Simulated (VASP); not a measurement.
# MgO in VASP: further runs

The runs below take MgO through single point, relaxation of cell and atoms, with LDA.

All numbers are computed with VASP 6.6.1; they aren't measurements. Logs are shortened: lines on timing, memory, paths and dates and some standing lists are left out, and cuts for length are marked.

**1. The cell of the first run**

Symmetry: I4/mmm, No. 139, tetragonal system. The conventional cell has a = 2.956 Å, b = 2.956 Å, c = 4.147 Å, α = 90.00°, β = 90.00°, γ = 90.00°. Mg (site symmetry 4/mmm) has 6 O at 2.07 to 2.09 Å within 2.7 Å. Within 2.7 Å of O (site symmetry 4/mmm) lie 6 Mg at 2.07 to 2.09 Å.

**2. Single point, LDA (in-plane strain +0.005, then relaxed in part)**

Input file INCAR:

```
PREC = Accurate
ENCUT = 600
EDIFF = 1E-6
ISMEAR = 0
SIGMA = 0.01
LREAL = F
LASPH = T
NELM = 120
ALGO = Normal
ISIF = 2
LWAVE = F
LCHARG = F
GGA = CA
NBANDS = 15
GGA_COMPAT = F
```

Input file KPOINTS:

```
regular mesh
0
Gamma
  10 10 10
```

Input file POSCAR:

```
MgO
1.0
    2.0899901765      2.0899901765      0.0000000000
   -2.0899901765      2.0899901765      0.0000000000
    0.0000000000      2.0899901765      2.0733534388
Mg O
1 1
Direct
    0.0000000000      0.0000000000      0.0000000000
    0.5000000000      0.5000000000      0.0000000000
```

Potentials or basis: VASP PAW LDA potentials, release 64 (Mg_sv, O).

Run with:

```sh
$ cat potpaw_LDA.64/Mg_sv/POTCAR potpaw_LDA.64/O/POTCAR > POTCAR
$ mpirun -np 1 vasp_std > vasp.out
```

OUTCAR:

```text
PREC = Accurate
   ENCUT = 600
   EDIFF = 1E-6
   ISMEAR = 0
   LREAL = F
   LASPH = T
   NELM = 120
   ISIF = 2
   GGA = CA

 ion  position               nearest neighbor table
   1  0.000  0.000  0.000-   2 2.07   2 2.07   2 2.09   2 2.09   2 2.09   2 2.09
   2  0.500  0.500  0.000-   1 2.07   1 2.07   1 2.09   1 2.09   1 2.09   1 2.09

  LATTYP: Found a body centered tetragonal cell.
 ALAT       =     2.9556924528
 C/A-ratio  =     1.4029561410

  Lattice vectors:

 A1 = (   2.0899901765,   0.0000000000,  -2.0733534388)
 A2 = (  -2.0899901765,   0.0000000000,  -2.0733534388)
 A3 = (   0.0000000000,   2.0899901765,   2.0733534388)

Analysis of symmetry for initial positions (statically):
=====================================================================
 Subroutine PRICEL returns:
 Original cell was already a primitive cell.

 Routine SETGRP: Setting up the symmetry group for a
 body centered tetragonal supercell.

 Subroutine GETGRP returns: Found 16 space group operations
 (whereof 16 operations were pure point group operations)
 out of a pool of 16 trial point group operations.

The static configuration has the point symmetry D_4h.

Analysis of symmetry for dynamics (positions and initial velocities):
=====================================================================
 Subroutine PRICEL returns:
 Original cell was already a primitive cell.

 Routine SETGRP: Setting up the symmetry group for a
 body centered tetragonal supercell.

 Subroutine GETGRP returns: Found 16 space group operations
 (whereof 16 operations were pure point group operations)
 out of a pool of 16 trial point group operations.

The dynamic configuration has the point symmetry D_4h.

 Subroutine INISYM returns: Found 16 space group operations
 (whereof 16 operations are pure point group operations),
 and found     1 'primitive' translations

----------------------------------------------------------------------------------------

                                     Primitive cell

  volume of cell :      18.1131

  direct lattice vectors                    reciprocal lattice vectors
     2.089990177  2.089990177  0.000000000     0.239235574  0.239235574 -0.241155218
    -2.089990177  2.089990177  0.000000000    -0.239235574  0.239235574 -0.241155218
     0.000000000  2.089990177  2.073353439     0.000000000  0.000000000  0.482310435

  length of vectors
     2.955692453  2.955692453  2.943952007     0.415479433  0.415479433  0.482310435

  position of ions in fractional coordinates (direct lattice)
     0.000000000  0.000000000  0.000000000
     0.500000000  0.500000000  0.000000000

  ion indices of the primitive-cell ions
   primitive index   ion index
                 1           1
                 2           2

----------------------------------------------------------------------------------------

 KPOINTS: regular mesh

Automatic generation of k-mesh.
 Grid dimensions read from file:
 generate k-points for:   10   10   10

 Generating k-lattice:

  Cartesian coordinates                     Fractional coordinates (reciprocal lattice)
     0.023923557  0.023923557 -0.024115522     0.100000000  0.000000000  0.000000000
    -0.023923557  0.023923557 -0.024115522     0.000000000  0.100000000  0.000000000
     0.000000000  0.000000000  0.048231044     0.000000000  0.000000000  0.100000000

  Length of vectors
     0.041547943  0.041547943  0.048231044

  Shift w.r.t. Gamma in fractional coordinates (k-lattice)
     0.000000000  0.000000000  0.000000000

 Subroutine IBZKPT returns following result:
 ===========================================

 Found    102 irreducible k-points:

 Following reciprocal coordinates:
            Coordinates               Weight
  0.000000  0.000000  0.000000      1.000000
  0.100000  0.000000 -0.000000      8.000000
  0.200000  0.000000 -0.000000      8.000000
  0.300000  0.000000  0.000000      8.000000
  0.400000  0.000000  0.000000      8.000000
  0.500000  0.000000 -0.000000      4.000000
[... 16 lines left out ...]
  0.300000  0.300000  0.000000      8.000000
  0.400000  0.300000  0.000000     16.000000
 [... further k-points ...]
   k-points           NKPTS =    102   k-points in BZ     NKDIM =    102   number of bands    NBANDS=     15
   number of dos      NEDOS =    301   number of ions     NIONS =      2
   total plane-waves  NPLWV =  13824
   dimension x,y,z NGX =    24 NGY =   24 NGZ =   24
   dimension x,y,z NGXF=    48 NGYF=   48 NGZF=   48
   ions per type =               1   1
   NGX,Y,Z   is equivalent  to a cutoff of  13.50, 13.50, 13.55 a.u.
   NGXF,Y,Z  is equivalent  to a cutoff of  27.00, 27.00, 27.11 a.u.
 SYSTEM =  unknown system
   PREC   = accura    normal or accurate (medium, high low for compatibility)
   ISTART =      0    job   : 0-new  1-cont  2-samecut
   ICHARG =      2    charge: 1-file 2-atom 10-const
   ISPIN  =      1    spin polarized calculation?
   LNONCOLLINEAR =      F non collinear calculations
   LSORBIT =      F    spin-orbit coupling
   LASPH  =      T    aspherical Exc in radial PAW
   ENCUT  =  600.0 eV  44.10 Ry    6.64 a.u.   5.90  5.90  5.88*2*pi/ulx,y,z
   NELM   =    120;   NELMIN=  2; NELMDL= -5     # of ELM steps
   EDIFF  = 0.1E-05   stopping-criterion for ELM
   LREAL  =      F    real-space projection
   EDIFFG = 0.1E-04   stopping-criterion for IOM
   NSW    =      0    number of steps for IOM
   IBRION =     -1    ionic relax: 0-MD 1-quasi-New 2-CG
   NFREE  =      0    steps in history (QN), initial steepest desc. (CG)
   ISIF   =      2    stress and relaxation
   ISYM   =      2    0-nonsym 1-usesym 2-fastsym
   POTIM  = 0.5000    time-step for ionic-motion
   TEBEG  =    0.0;   TEEND  =   0.0 temperature during run
   PSTRESS=    0.0 pullay stress
   NELECT =      16.0000    total number of electrons
   NUPDOWN=      -1.0000    fix difference up-down
   EMIN   =  10.00;   EMAX   =-10.00  energy-range for DOS
   EFERMI =   0.00;   METHOD = LEGACY
   ISMEAR =     0;   SIGMA  =   0.01  broadening in eV -4-tet -1-fermi 0-gaus
   EFERMI_NEDOS =   21; number of points for ismear=-14 and -15
   IALGO  =     38    algorithm
   IMIX   =      4    mixing-type and parameters
     AMIX     =   0.40;   BMIX     =  1.00
     AMIX_MAG =   1.60;   BMIX_MAG =  1.00
  volume/ion in A,a.u.               =       9.06        61.12
  Fermi-wavevector in a.u.,A,eV,Ry     =   1.570788  2.968359 33.570670  2.467375
  Thomas-Fermi vector in A             =   2.672469
   LORBIT       =      0    0 simple, 1 ext, 2 COOP (PROOUT), +10 PAW based schemes
   GGA     = CA    functional components
   LHFCALC =     F    Hartree Fock is set to
   AEXX    =    0.0000 exact exchange contribution
   IVDW    =     0    specifies the selected vdW correction
   LEPSILON=     F    determine dielectric tensor
   LRPA    =     F    only Hartree local field effects (RPA)
 non-spin polarized calculation
 Gauss-broadening in eV      SIGMA  =   0.01
  energy-cutoff  :      600.00
  volume of cell :       18.11
 maximum number of plane-waves:       616
   NGX = 11   NGY = 11   NGZ = 11

 number of electron      15.9999986 magnetization

 Free energy of the ion-electron system (eV)
  ---------------------------------------------------
  ext. energy  EPLUGINS =         0.00000000
  ---------------------------------------------------
  free energy    TOTEN  =       -13.24577959 eV

  energy without entropy =      -13.24577959  energy(sigma->0) =      -13.24577959

 E-fermi :   3.0126     XC(G=0): -12.0946

 val. band max:        2.8206440491   @ k =   0.0000   0.0000   0.0000
 cond. band min:       7.8013148448   @ k =   0.0000   0.0000   0.0000
 fundamental gap:      4.9806707957
 Fermi energy:         3.0125805758

 k-point     1 :       0.0000    0.0000    0.0000
  band No.  band energies     occupation
      1     -68.4214      2.00000
      2     -35.8855      2.00000
      3     -35.8855      2.00000
      4     -35.8820      2.00000
      5     -14.3351      2.00000
      6       2.8036      2.00000
      7       2.8206      2.00000
      8       2.8206      2.00000
      9       7.8013      0.00000
     10      18.4779      0.00000
     11      18.4779      0.00000
     12      18.5651      0.00000
     13      22.6171      0.00000
     14      24.1542      0.00000
     15      24.4220      0.00000

 k-point     2 :       0.1000    0.0000   -0.0000
  band No.  band energies     occupation
      1     -68.4201      2.00000
      2     -35.8944      2.00000
      3     -35.8865      2.00000
      4     -35.8838      2.00000
      5     -14.2158      2.00000
      6       2.1520      2.00000
      7       2.7381      2.00000
      8       2.7459      2.00000
      9       8.4192      0.00000
     10      17.2739      0.00000
     11      18.7271      0.00000
     12      18.7895      0.00000
     13      23.4705      0.00000
     14      23.7041      0.00000
     15      24.2990      0.00000

 k-point     3 :       0.2000    0.0000   -0.0000
  band No.  band energies     occupation
      1     -68.4172      2.00000
      2     -35.9203      2.00000
      3     -35.8892      2.00000
      4     -35.8863      2.00000
      5     -13.8872      2.00000
      6       0.7862      2.00000
      7       2.5569      2.00000
      8       2.5570      2.00000
      9       9.5864      0.00000
     10      15.7932      0.00000
     11      19.2305      0.00000
     12      19.3232      0.00000
     13      22.8159      0.00000
     14      22.9868      0.00000
     15      25.2883      0.00000

 k-point     4 :       0.3000    0.0000    0.0000
  band No.  band energies     occupation
      1     -68.4139      2.00000
      2     -35.9525      2.00000
      3     -35.8926      2.00000
      4     -35.8894      2.00000
      5     -13.4410      2.00000
      6      -0.6016      2.00000
      7       2.3352      2.00000
      8       2.3441      2.00000
      9      10.4496      0.00000
     10      15.1921      0.00000
     11      19.3608      0.00000
     12      19.5145      0.00000
     13      23.2971      0.00000
     14      23.3847      0.00000
     15      24.6970      0.00000
[... 307 lines left out ...]
 k-point    22 :      -0.2000    0.2000    0.0000
  band No.  band energies     occupation
      1     -68.4159      2.00000
      2     -35.9181      2.00000
      3     -35.8967      2.00000
      4     -35.8938      2.00000
      5     -13.7639      2.00000
      6       0.7361      2.00000
      7       2.2501      2.00000
      8       2.2814      2.00000
      9      10.2587      0.00000
     10      14.7247      0.00000
     11      19.5576      0.00000
     12      19.8026      0.00000
     13      19.8127      0.00000
     14      25.5822      0.00000
     15      29.1080      0.00000

 k-point    23 :       0.3000    0.3000    0.0000
  band No.  band energies     occupation
      1     -68.4080      2.00000
      2     -35.9569      2.00000
      3     -35.9383      2.00000
      4     -35.8996      2.00000
      5     -12.7303      2.00000
      6      -0.8207      2.00000
      7       0.0219      2.00000
      8       1.8986      2.00000
      9      13.0716      0.00000
     10      14.7948      0.00000
     11      16.0189      0.00000
     12      20.4980      0.00000
     13      22.6405      0.00000
     14      24.6582      0.00000
     15      29.7091      0.00000

 k-point    24 :       0.4000    0.3000    0.0000
  band No.  band energies     occupation
      1     -68.4070      2.00000
      2     -35.9599      2.00000
      3     -35.9378      2.00000
      4     -35.9056      2.00000
      5     -12.6404      2.00000
      6      -0.9035      2.00000
      7       0.0182      2.00000
      8       1.7212      2.00000
      9      12.9612      0.00000
     10      15.0051      0.00000
     11      15.5126      0.00000
     12      20.7303      0.00000
     13      21.6222      0.00000
     14      26.8766      0.00000
     15      30.3076      0.00000

 [... further k-points ...]
[... 5 lines left out ...]
  --------------------------------------------------------------------------------------
  -------------------------------------------------------------------------------------
  Total       -0.1598845     -0.1598845      0.0505571      0.0000000      0.0000000     -0.0000000
  in kB      -14.1424626    -14.1424626      4.4719902      0.0000000      0.0000000     -0.0000000
  external PRESSURE =      -7.9376450 kB  Pullay stress =       0.0000000 kB

 VOLUME and BASIS-vectors are now :
 -----------------------------------------------------------------------------
  energy-cutoff  :      600.00
  volume of cell :       18.11
      direct lattice vectors                 reciprocal lattice vectors
     2.089990177  2.089990177  0.000000000     0.239235574  0.239235574 -0.241155218
    -2.089990177  2.089990177  0.000000000    -0.239235574  0.239235574 -0.241155218
     0.000000000  2.089990177  2.073353439     0.000000000  0.000000000  0.482310435

 POSITION                                       TOTAL-FORCE (eV/Angst)
 -----------------------------------------------------------------------------------
      0.00000      0.00000      0.00000         0.000000     -0.000000      0.000000
      0.00000      2.08999      0.00000        -0.000000      0.000000      0.000000
 -----------------------------------------------------------------------------------
    total drift:                                0.000000     -0.000000     -0.000000

  FREE ENERGIE OF THE ION-ELECTRON SYSTEM (eV)
  ---------------------------------------------------
  free  energy   TOTEN  =       -13.2457795949 eV

  energy  without entropy=      -13.2457795949  energy(sigma->0) =      -13.24577959
```

It took 23 s on 1 thread of Intel Xeon Platinum 8375C at 2.90GHz (Ice Lake), shared host; peak memory 0.14 GiB.

What came out:

| Quantity | Value |
| --- | --- |
| Free energy | -13.2458 eV |
| Pressure | -0.8 GPa |
| Band gap on the k mesh | 4.98 eV, direct |

Levels at points of the mesh, in eV from the valence-band top:
```tsv
k point	band 5	band 6	band 7	band 8	band 9	band 10	band 11	band 12
(0.00, 0.00, 0.00)	-17.16	-0.02	0.00	0.00	4.98	15.66	15.66	15.74
(0.50, 0.00, 0.00)	-15.69	-4.83	-0.72	-0.70	7.92	12.76	16.22	16.41
(0.50, 0.50, 0.00)	-15.46	-4.27	-1.43	-1.38	8.94	10.09	13.18	19.06
(0.00, 0.00, 0.50)	-15.44	-4.23	-1.44	-1.44	8.86	10.08	13.28	19.04
```

Caveat: the cell differs from its parent crystal (in-plane strain +0.005, then relaxed in part); the cutoff is under 1.25 times the usual one of these potentials, so pressure, stress and relaxed cells hold a basis-set (Pulay) error.

**3. Single point, LDA**

This run uses another cell than the first one, of 8.99 Å³/atom, 0.993 times its volume.

Input file INCAR:

```
SYSTEM = MgO
PREC = Accurate
ENCUT = 600
EDIFF = 1E-6
ISMEAR = -1
SIGMA = 0.05
LREAL = .False.
LASPH = .True.
NELM = 120
ALGO = Normal
ISIF = 2
LWAVE = .False.
LCHARG = .False.
GGA = CA
NBANDS = 15
GGA_COMPAT = .False.
```

Input file KPOINTS:

```
Automatic mesh
0
Gamma
  14 14 14
  0 0 0
```

Input file POSCAR:

```
MgO
1.0
    2.0795922154      2.0795922154      0.0000000000
   -2.0795922154      2.0795922154      0.0000000000
    0.0000000000      2.0795922154      2.0795922154
Mg O
1 1
Direct
    0.0000000000      0.0000000000      0.0000000000
    0.5000000000      0.5000000000      0.0000000000
```

Potentials or basis: VASP PAW LDA potentials, release 64 (Mg_sv, O).

Run with:

```sh
$ cat potpaw_LDA.64/Mg_sv/POTCAR potpaw_LDA.64/O/POTCAR > POTCAR
$ mpirun -np 1 vasp_std > vasp.out
```

OUTCAR:

```text
SYSTEM = MgO
   PREC = Accurate
   ENCUT = 600
   EDIFF = 1E-6
   ISMEAR = -1
   LREAL = .False.
   LASPH = .True.
   NELM = 120
   ISIF = 2
   GGA = CA

 ion  position               nearest neighbor table
   1  0.000  0.000  0.000-   2 2.08   2 2.08   2 2.08   2 2.08   2 2.08   2 2.08
   2  0.500  0.500  0.000-   1 2.08   1 2.08   1 2.08   1 2.08   1 2.08   1 2.08

  LATTYP: Found a face centered cubic cell.
 ALAT       =     4.1591844308

  Lattice vectors:

[... 608 lines left out ...]
      9      11.5645      0.00000
     10      14.9533      0.00000
     11      18.1390      0.00000
     12      20.1266      0.00000
     13      22.5735      0.00000
     14      24.5049      0.00000
     15      26.9942      0.00000

 [... further k-points ...]
[... 5 lines left out ...]
  --------------------------------------------------------------------------------------
  -------------------------------------------------------------------------------------
  Total        0.0432802      0.0432802      0.0432802     -0.0000000      0.0000000     -0.0000000
  in kB        3.8550970      3.8550970      3.8550970     -0.0000000      0.0000000     -0.0000000
  external PRESSURE =       3.8550970 kB  Pullay stress =       0.0000000 kB

 VOLUME and BASIS-vectors are now :
 -----------------------------------------------------------------------------
  energy-cutoff  :      600.00
  volume of cell :       17.99
      direct lattice vectors                 reciprocal lattice vectors
     2.079592215  2.079592215  0.000000000     0.240431752  0.240431752 -0.240431752
    -2.079592215  2.079592215  0.000000000    -0.240431752  0.240431752 -0.240431752
     0.000000000  2.079592215  2.079592215     0.000000000  0.000000000  0.480863504

 POSITION                                       TOTAL-FORCE (eV/Angst)
 -----------------------------------------------------------------------------------
      0.00000      0.00000      0.00000         0.000000      0.000000      0.000000
      0.00000      2.07959      0.00000        -0.000000     -0.000000      0.000000
 -----------------------------------------------------------------------------------
    total drift:                                0.000000     -0.000000     -0.000000

  FREE ENERGIE OF THE ION-ELECTRON SYSTEM (eV)
  ---------------------------------------------------
  free  energy   TOTEN  =       -13.2458309155 eV

  energy  without entropy=      -13.2458309154  energy(sigma->0) =      -13.24583092
```

Wall time 23 s (1 thread of Intel Xeon Platinum 8375C at 2.90GHz (Ice Lake), shared host); peak memory 0.14 GiB.

Results:

* Free energy: -13.2458 eV
* Pressure: 0.4 GPa
* Band gap on the k mesh: 5.06 eV, direct

Levels at points of the mesh, in eV from the valence-band top:
| k point | band 5 | band 6 | band 7 | band 8 | band 9 | band 10 | band 11 | band 12 |
| --- | --- | --- | --- | --- | --- | --- | --- | --- |
| (0.00, 0.00, 0.00) | -17.19 | 0.00 | 0.00 | 0.00 | 5.06 | 15.73 | 15.73 | 15.73 |
| (0.50, 0.00, 0.00) | -15.70 | -4.86 | -0.71 | -0.71 | 7.97 | 12.85 | 16.39 | 16.39 |
| (0.50, 0.50, 0.00) | -15.47 | -4.28 | -1.42 | -1.42 | 8.92 | 10.17 | 13.29 | 19.22 |

Caveat: the cutoff is under 1.25 times the usual one of these potentials, so pressure, stress and relaxed cells hold a basis-set (Pulay) error.

(Part 1 of 2 ends here.)

Refining the calculation:

There is a fault in the input of some of the VASP runs behind these results. With these potentials the plane-wave cutoff is too low for an accurate stress. An incomplete basis shows most in the stress, where it acts as a false pressure (Pulay stress), and so also in a relaxed cell. The usual choice for stresses is about 1.3 times the largest ENMAX.

The runs in the next table were repeated with the change shown and all else as before. No other runs are compared here.

| run | change | quantity | first run | second run |
| --- | --- | --- | --- | --- |
| MgO, LDA, 10×10×10 mesh, Mg_sv | ENCUT 600 → 650 | pressure (GPa) | -0.79 | -1.19 |
| MgO, LDA, 14×14×14 mesh, Mg_sv | ENCUT 600 → 650 | pressure (GPa) | 0.39 | 0.00 |

As far as this setting goes, the second runs' values are the better ones. The other settings and the input cells are as before, and weren't tested. What the text above works out from the first values needs another look.

All runs used VASP 6.6.1, the later ones in a build with local bug fixes that don't change this comparison. The second runs took 15 s to 16 s each on one core of an Intel Xeon, on a shared host.
